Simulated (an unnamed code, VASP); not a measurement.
# WS2: VASP beside the unnamed code, part 2 of 2

Wanted: the spread between two codes on one cell, functional and k mesh. The structure shown is the start of the unnamed-code relaxation below; VASP solves that cell, so the two are compared at the walk's first step.

VASP 6.6.1 and the unnamed code.

So far: Set-up; the unnamed code: relaxation, r2SCAN with D3(BJ).

## Step 3: VASP: single point, r2SCAN with D3(BJ), start cell

Level of this step: r2SCAN with D3(BJ), no spin polarisation; plane waves and PAW (S, W) (VASP).

The same cell, functional, mesh and smearing now go to VASP, with its own data sets.

Lines of VASP's logs that name or quote its potential files are left out.

Contents of INCAR:

```
SYSTEM = WS2
PREC = Accurate
ENCUT = 580
EDIFF = 1E-06
NELM = 200
ISMEAR = -1
SIGMA = 0.02
LREAL = .FALSE.
ALGO = All
METAGGA = R2SCAN
IVDW = 12
VDW_S6 = 1
VDW_S8 = 0.78981345
VDW_A1 = 0.49484001
VDW_A2 = 5.73083694
LASPH = .TRUE.
NBANDS = 24
LORBIT = 11
LWAVE = .FALSE.
LCHARG = .FALSE.
ISIF = 2
GGA_COMPAT = .FALSE.
EFERMI = MIDGAP
LMIXTAU = .TRUE.
KPAR = 2
ISEARCH = 1
```

Contents of POSCAR:

```
WS2
1.0
    3.1580000000      0.0000000000      0.0000000000
   -1.5790000000      2.7349080000      0.0000000000
    0.0000000000      0.0000000000     24.2936900000
S W
4 2
Direct
    0.6666666666      0.3333333334      0.6912778586
    0.6666666666      0.3333333334      0.5624231230
    1.0000000000      0.0000000000      0.4375768770
    1.0000000000      0.0000000000      0.3087221414
    0.3333333333      0.6666666667      0.6260767302
    0.6666666666      0.3333333334      0.3723757074
```

Contents of KPOINTS:

```
Automatic mesh
0
Gamma
12 12 1
0 0 0
```

The projector-augmented-wave data sets are S and W (PBE family, release 64).

Launch:

```sh
$ mpirun -np 2 vasp_std
```

Numbers of over 12 decimals in the logs are rounded to 6 here.

What it wrote:

```text
[banner, memory and clock lines left out]
running    2 mpi-ranks, on    1 nodes
 distrk:  each k-point on    1 cores,    2 groups
 distr:  one band on    1 cores,    1 groups

 POSCAR found type information on POSCAR S W
 POSCAR found :  2 types and       6 ions
|                                                                             |
|               ----> ADVICE to this user running VASP <----                  |
|                                                                             |
|     You enforced a specific xc type in the INCAR file but a different       |
|     [... a line on the potential file left out ...]
|     I HOPE YOU KNOW WHAT YOU ARE DOING!                                     |
|                                                                             |

 LDA part: xc-table for (None), standard interpolation
 POSCAR, INCAR and KPOINTS ok, starting setup
 FFT: planning ... GRIDC
 FFT: planning ... GRID_SOFT
 FFT: planning ... GRID
 WAVECAR not read
 entering main loop
       N       E                     dE             d eps       ncg     rms           ort
DAV:   1     0.177749812998E+03    0.17775E+03   -0.16332E+04   456   0.139E+03
DAV:   2    -0.118305761836E+03   -0.29606E+03   -0.28920E+03   456   0.271E+02
DAV:   3    -0.146289972917E+03   -0.27984E+02   -0.27772E+02   456   0.883E+01
DAV:   4    -0.147008168765E+03   -0.71820E+00   -0.71588E+00   456   0.161E+01
DAV:   5    -0.147032330334E+03   -0.24162E-01   -0.24151E-01   456   0.271E+00
SDA:   6    -0.135449941604E+03    0.11582E+02   -0.24151E-01   456   0.237E+02   0.000E+00
 gam= 0.000 g(H,U,f)=  0.149E+02 0.877E+01 0.603E-14 ort(H,U,f) = 0.000E+00 0.000E+00 0.000E+00
 gam= 0.000 trial= 0.400  step=  0.3364 mean=  0.4000
CGA:   7    -0.139481911225E+03   -0.40320E+01   -0.39867E+01   456   0.204E+01  -0.450E+00
 gam= 0.086 g(H,U,f)=  0.190E+01 0.143E+00 0.352E-11 ort(H,U,f) =-0.993E+00 0.543E+00-0.686E-11
 gam= 0.086 trial= 0.394  step=  0.5993 mean=  0.3936
CGA:   8    -0.140078871443E+03   -0.59696E+00   -0.60016E+00   456   0.479E+00  -0.252E-01
 gam= 0.235 g(H,U,f)=  0.455E+00 0.237E-01 0.462E-16 ort(H,U,f) =-0.853E-01 0.601E-01 0.123E-15
 gam= 0.235 trial= 0.414  step=  0.5794 mean=  0.4142
CGA:   9    -0.140216202568E+03   -0.13733E+00   -0.13710E+00   456   0.154E+00   0.214E-02
 gam= 0.321 g(H,U,f)=  0.119E+00 0.349E-01 0.521E-15 ort(H,U,f) = 0.202E-01-0.180E-01 0.560E-16
 gam= 0.321 trial= 0.431  step=  0.3417 mean=  0.4307
CGA:  10    -0.140242590896E+03   -0.26388E-01   -0.26392E-01   456   0.588E-01  -0.357E-04
 gam= 0.382 g(H,U,f)=  0.445E-01 0.143E-01 0.991E-18 ort(H,U,f) = 0.152E-01-0.153E-01 0.303E-17
 gam= 0.382 trial= 0.422  step=  0.5686 mean=  0.4218
CGA:  11    -0.140259311933E+03   -0.16721E-01   -0.16711E-01   456   0.282E-01   0.969E-04
 gam= 0.480 g(H,U,f)=  0.242E-01 0.404E-02 0.169E-16 ort(H,U,f) = 0.128E-02-0.118E-02 0.292E-16
 gam= 0.480 trial= 0.437  step=  0.6587 mean=  0.4365
CGA:  12    -0.140268624436E+03   -0.93125E-02   -0.93095E-02   456   0.106E-01   0.202E-04
 gam= 0.377 g(H,U,f)=  0.880E-02 0.183E-02 0.704E-17 ort(H,U,f) = 0.352E-03-0.332E-03-0.744E-16
 gam= 0.377 trial= 0.459  step=  0.5985 mean=  0.4587
CGA:  13    -0.140271807547E+03   -0.31831E-02   -0.31842E-02   456   0.479E-02  -0.212E-04
 gam= 0.451 g(H,U,f)=  0.375E-02 0.105E-02 0.598E-17 ort(H,U,f) = 0.101E-03-0.122E-03 0.278E-16
 gam= 0.451 trial= 0.473  step=  0.5428 mean=  0.4727
CGA:  14    -0.140273105075E+03   -0.12975E-02   -0.12980E-02   456   0.278E-02  -0.127E-04
 gam= 0.579 g(H,U,f)=  0.202E-02 0.757E-03 0.903E-16 ort(H,U,f) = 0.211E-03-0.223E-03-0.894E-16
 gam= 0.579 trial= 0.480  step=  0.4148 mean=  0.4797
CGA:  15    -0.140273679083E+03   -0.57401E-03   -0.57415E-03   456   0.106E-02   0.338E-05
 gam= 0.381 g(H,U,f)=  0.853E-03 0.204E-03 0.902E-18 ort(H,U,f) = 0.175E-03-0.171E-03 0.356E-17
 gam= 0.381 trial= 0.473  step=  0.5612 mean=  0.4732
CGA:  16    -0.140273976578E+03   -0.29750E-03   -0.29695E-03   456   0.314E-03   0.126E-04
 gam= 0.297 g(H,U,f)=  0.285E-03 0.285E-04 0.956E-17 ort(H,U,f) = 0.394E-04-0.268E-04 0.689E-17
 gam= 0.297 trial= 0.482  step=  0.6492 mean=  0.4820
CGA:  17    -0.140274080124E+03   -0.10355E-03   -0.10313E-03   456   0.122E-03   0.499E-05
 gam= 0.389 g(H,U,f)=  0.102E-03 0.199E-04 0.104E-18 ort(H,U,f) = 0.185E-04-0.135E-04 0.108E-17
 gam= 0.389 trial= 0.499  step=  0.5144 mean=  0.4987
CGA:  18    -0.140274112012E+03   -0.31888E-04   -0.31896E-04   456   0.849E-04  -0.842E-06
 gam= 0.695 g(H,U,f)=  0.602E-04 0.246E-04 0.152E-17 ort(H,U,f) = 0.135E-04-0.143E-04 0.191E-17
 gam= 0.695 trial= 0.500  step=  0.4699 mean=  0.5003
CGA:  19    -0.140274131844E+03   -0.19832E-04   -0.19800E-04   456   0.334E-04  -0.206E-05
 gam= 0.394 g(H,U,f)=  0.274E-04 0.600E-05 0.143E-18 ort(H,U,f) = 0.298E-05-0.504E-05-0.822E-18
 gam= 0.394 trial= 0.497  step=  0.6616 mean=  0.4973
CGA:  20    -0.140274142572E+03   -0.10728E-04   -0.10791E-04   456   0.169E-04  -0.856E-06
 gam= 0.505 g(H,U,f)=  0.137E-04 0.321E-05 0.154E-20 ort(H,U,f) = 0.512E-06-0.137E-05-0.184E-19
 gam= 0.505 trial= 0.514  step=  0.5753 mean=  0.5137
CGA:  21    -0.140274147313E+03   -0.47409E-05   -0.47275E-05   456   0.722E-05   0.444E-06
 gam= 0.428 g(H,U,f)=  0.584E-05 0.137E-05 0.169E-18 ort(H,U,f) = 0.105E-05-0.603E-06-0.807E-19
 gam= 0.428 trial= 0.520  step=  0.4715 mean=  0.5199
CGA:  22    -0.140274149041E+03   -0.17284E-05   -0.17462E-05   456   0.363E-05   0.740E-06
 gam= 0.503 g(H,U,f)=  0.279E-05 0.844E-06 0.456E-20 ort(H,U,f) = 0.126E-05-0.523E-06 0.224E-19
 gam= 0.503 trial= 0.515  step=  0.4325 mean=  0.5150
CGA:  23    -0.140274149888E+03   -0.84685E-06   -0.86580E-06   456   0.121E-05   0.453E-06
 gam= 0.333 g(H,U,f)=  0.107E-05 0.134E-06 0.339E-19 ort(H,U,f) = 0.625E-06-0.172E-06 0.434E-19
 gam= 0.333 trial= 0.507  step=  0.7519 mean=  0.5068
 final diagonalization occupied
   1 F= -.14124842E+03 E0= -.14124842E+03  d E =-.288705E-15
```

Parts of OUTCAR (step 3):

```text
ion  position               nearest neighbor table
   1  0.667  0.333  0.691-   5 2.42   5 2.42   5 2.42
   2  0.667  0.333  0.562-   5 2.39   5 2.39   5 2.39
   3  0.000  0.000  0.438-   6 2.42   6 2.42   6 2.42
   4  0.000  0.000  0.309-   6 2.39   6 2.39   6 2.39
   5  0.333  0.667  0.626-   2 2.39   2 2.39   2 2.39   1 2.42   1 2.42   1 2.42
   6  0.667  0.333  0.372-   4 2.39   4 2.39   4 2.39   3 2.42   3 2.42   3 2.42

  LATTYP: Found a hexagonal cell.
 ALAT       =     3.1580000000
 C/A-ratio  =     7.6927454085

 Subroutine GETGRP returns: Found  6 space group operations
 (whereof  6 operations were pure point group operations)

The static configuration has the point symmetry C_3v.

 Found     19 irreducible k-points:

   k-points           NKPTS =     19   k-points in BZ     NKDIM =     19   number of bands    NBANDS=     24

   dimension x,y,z NGX =    28 NGY =   28 NGZ =  192
   dimension x,y,z NGXF=    56 NGYF=   56 NGZF=  384

   ENCUT  =  580.0 eV  42.63 Ry    6.53 a.u.   6.20  6.20 47.71*2*pi/ulx,y,z

   NELECT =      36.0000    total number of electrons

 k-points in reciprocal lattice and weights: Automatic mesh
   0.00000000  0.00000000  0.00000000       0.007
   0.08333333 -0.00000000  0.00000000       0.042
   0.16666667  0.00000000  0.00000000       0.042
   0.25000000  0.00000000  0.00000000       0.042
   0.33333333  0.00000000  0.00000000       0.042
   0.41666667 -0.00000000  0.00000000       0.042
   0.50000000  0.00000000  0.00000000       0.021
   0.08333333  0.08333333  0.00000000       0.042
   0.16666667  0.08333333  0.00000000       0.083
[...]
0.33333333  0.25000000  0.00000000       0.083
   0.33333333  0.33333333  0.00000000       0.014

 average (electrostatic) potential at core
       1 -94.4032       2 -94.4403       3 -94.4550       4 -94.4679       5 -51.3233
       6 -51.3608

 E-fermi :   0.9756

 k-point     1 :       0.0000    0.0000    0.0000
  band No.  band energies     occupation
    ...
     14      -1.8006      2.00000
     15      -1.7653      2.00000
     16      -1.7653      2.00000
     17      -0.3541      2.00000
     18       0.3546      2.00000
     19       2.9899      0.00000
     20       2.9978      0.00000
     21       3.0689      0.00000
     22       3.1140      0.00000
     23       3.2120      0.00000
    ...

 k-point     2 :       0.0833   -0.0000    0.0000
  band No.  band energies     occupation
    ...
     14      -1.9520      2.00000
     15      -1.7152      2.00000
     16      -1.3746      2.00000
     17      -0.3836      2.00000
     18       0.1976      2.00000
     19       2.8473      0.00000
     20       2.9279      0.00000
     21       3.0060      0.00000
     22       3.0113      0.00000
     23       3.0859      0.00000
    ...

 k-point     3 :       0.1667    0.0000    0.0000
  band No.  band energies     occupation
    ...
     14      -2.3693      2.00000
     15      -1.7787      2.00000
     16      -1.3494      2.00000
     17      -0.5765      2.00000
     18      -0.2954      2.00000
     19       2.3748      0.00000
     20       2.6868      0.00000
     21       2.7774      0.00000
     22       2.8968      0.00000
     23       3.0079      0.00000
    ...

 Edisp (eV)   -0.97427

  Total       0.31269     0.31269    -0.32878     0.00000     0.00000    -0.00000
  in kB       2.38767     2.38767    -2.51051     0.00000     0.00000    -0.00000
  external pressure =        0.75 kB  Pullay stress =        0.00 kB

  energy-cutoff  :      580.00
  volume of cell :      209.82
      direct lattice vectors                 reciprocal lattice vectors
     3.158000000  0.000000000  0.000000000     0.316656111  0.182821506  0.000000000
    -1.579000000  2.734908000  0.000000000     0.000000000  0.365643012  0.000000000
     0.000000000  0.000000000 24.293690000     0.000000000  0.000000000  0.041162952

 POSITION                                       TOTAL-FORCE (eV/Angst)
 -----------------------------------------------------------------------------------
      1.57900      0.91164     16.79369        -0.000000      0.000000     -0.364980
      1.57900      0.91164     13.66333         0.000000     -0.000000     -0.218994
      0.00000      0.00000     10.63036        -0.000000     -0.000000     -0.407444
      0.00000      0.00000      7.50000        -0.000000      0.000000     -0.273795
     -0.00000      1.82327     15.20971        -0.000000     -0.000000      0.616317
      1.57900      0.91164      9.04638         0.000000      0.000000      0.648896
 -----------------------------------------------------------------------------------
    total drift:                               -0.000000      0.000002      0.003742

  FREE ENERGIE OF THE ION-ELECTRON SYSTEM (eV)
  ---------------------------------------------------
  free  energy   TOTEN  =      -141.2484200431 eV

  energy  without entropy=     -141.2484200431  energy(sigma->0) =     -141.24842004

 total charge
# of ion       s       p       d       tot
------------------------------------------
    1        1.351   2.382   0.000   3.733
    2        1.351   2.397   0.000   3.749
    3        1.354   2.379   0.000   3.733
    4        1.350   2.398   0.000   3.748
    5        0.548   0.728   4.273   5.548
    6        0.548   0.728   4.272   5.548
--------------------------------------------------
tot          6.502  11.012   8.545  26.059

[... 3 further parts left out ...]
```

This run has no spin polarisation, so a moment on W, if there is one, isn't seen. The data set W keeps the semicore shell frozen, which is cheaper and a little less accurate.

## Step 4: Side by side

Known differences besides the potentials themselves: VASP keeps PBE cores, the unnamed code makes them for the functional; the data sets hold 52 valence electrons in the unnamed code (on its default PAW (the set named soft_2) files) and 36 in VASP; the cutoff is 500 eV in the unnamed code and 580 eV in VASP. Total energies have different zeros and are not compared.

Forces (eV/Å; atoms numbered as in POSCAR):

```tsv
atom	unnamed code x, y, z	VASP x, y, z
S1	0.000, 0.000, -0.309	0.000, 0.000, -0.365
S2	0.000, 0.000, -0.274	0.000, 0.000, -0.219
S3	0.000, 0.000, -0.352	0.000, 0.000, -0.407
S4	0.000, 0.000, -0.328	0.000, 0.000, -0.274
W5	0.000, 0.000, 0.613	0.000, 0.000, 0.616
W6	0.000, 0.000, 0.650	0.000, 0.000, 0.649
```

The forces differ by 26 meV/Å r.m.s., which is 10.0 % of the r.m.s. force of 0.261 eV/Å (both taken over all components). Where the cell holds vacuum, a pressure given here is an average over it and none of the material.

## Step 5: Further runs

Further runs change the set-up of one program: the unnamed code's method, potentials or start, or VASP's data sets, cutoff or form of LDA. The table gives that difference for each run.

```tsv
run	r.m.s. force difference (meV/Å)
as above	26
VASP with the data sets S and W_sv and a cutoff of 440 eV	10
```

## Step 6: Results

- r.m.s. force difference (single point, r2SCAN with D3(BJ), start cell): 10.0 % of the r.m.s. force

In words: The r.m.s. force difference is 10.0 % of the r.m.s. force (single point, r2SCAN with D3(BJ), start cell), beyond the 3 % picked in this series as the mark of a large difference. The data sets hold unlike numbers of valence electrons (52 in the unnamed code and 36 in VASP), so part of the differences may come from the potentials. Single point, r2SCAN with D3(BJ), start cell, VASP with the data sets S and W_sv and a cutoff of 440 eV: r.m.s. force difference goes from 26 to 10 meV/Å. VASP runs on this material, other cells and data sets included, that failed, at least at their first try: single point, r2SCAN (not converged). Such differences can come from data sets, numerical settings and the points named under the comparisons, not from the functional's error against experiment.

[Lines on the potential files, build, host, timing and source positions are cut from VASP's logs without a mark.]

[Logs are printed without paths, hosts, clocks, repeated set-up lines and the standing remarks that a program may print on its own settings, such as how far it seeks lower states.]

[Hosts, paths, dates, database ids (printed as entryN), source tags and the programs' standing remarks are cut or masked in the printed files.]

[VASP runs that did not converge can be left out without a line of their own.]
